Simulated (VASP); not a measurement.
Crystal: MgO.

```
Mg O
1.0
     2.93802    0.00000    0.00000
    -1.46901    2.54440    0.00000
     0.00000    0.00000    2.71988
Mg O
1 1
Direct
  0.00000 0.00000 0.00000
  0.33333 0.66667 0.50000
```

This cell differs from its parent crystal: strain +0.000 along x and y, +0.015 along z.

Base run:

| Item | Value |
| --- | --- |
| Program | VASP 6.6.1 |
| Functional | LDA |
| Potentials or basis | VASP PAW LDA potentials, release 64 (Mg, O) |
| Cutoff | 520 eV |
| k mesh | 9 × 9 × 8 |
| Occupations | gaussian, width 0.05 eV |
| Spin | no spin polarisation |

Its results: band gap on the k mesh 2.84 eV, indirect (least direct gap 3.32 eV); pressure -12.9 GPa.

Q: The run is repeated on the same cell with these changes: potentials or basis from VASP PAW LDA potentials, release 64 (Mg, O) to VASP PAW LDA potentials, release 64 (Mg_sv, O); cutoff from 520 eV to 600 eV; further incar settings from ALGO = Normal; EDIFF = 1e-06; NBANDS = 11 to ALGO = Normal; EDIFF = 1e-06; NBANDS = 15; valence electrons from 8 to 16. What comes out?

A: Band gap on the k mesh 2.87 eV, indirect (least direct gap 3.34 eV); pressure -11.3 GPa.

Caveats: the cutoff is under 1.25 times the usual one of these potentials, so pressure, stress and relaxed cells hold a basis-set (Pulay) error (some runs).

A k mesh can miss the band edges.

Refining the calculation:

There is a fault in the input of one of the VASP runs behind these results (MgO, LDA, 9×9×8 mesh, Mg_sv). ENCUT = 600 eV leaves little margin over the default cutoff (ENMAX) of the Mg_sv potential. An incomplete basis shows most in the stress, where it acts as a false pressure (Pulay stress), and so also in a relaxed cell. The usual choice for stresses is about 1.3 times the largest ENMAX.

So the calculation was run again with this line in the INCAR, and nothing else changed:

```
ENCUT = 650
```

|  | first run | second run |
| --- | --- | --- |
| pressure (GPa) | -11.33 | -11.65 |
| gap on the k mesh (eV) | 2.87 | 2.87 |

With the change the pressure falls by 0.32 GPa. As far as this setting goes, the second run's values are the better ones. The other settings and the input cell are as before, and weren't tested.

Both runs used VASP 6.6.1, the later one in a build with local bug fixes that don't change this comparison. The second took 8.1 s on one core of an Intel Xeon 6975P-C, on a shared host.

Launch command of the runs: `mpirun -np 1 vasp_std > vasp.out`
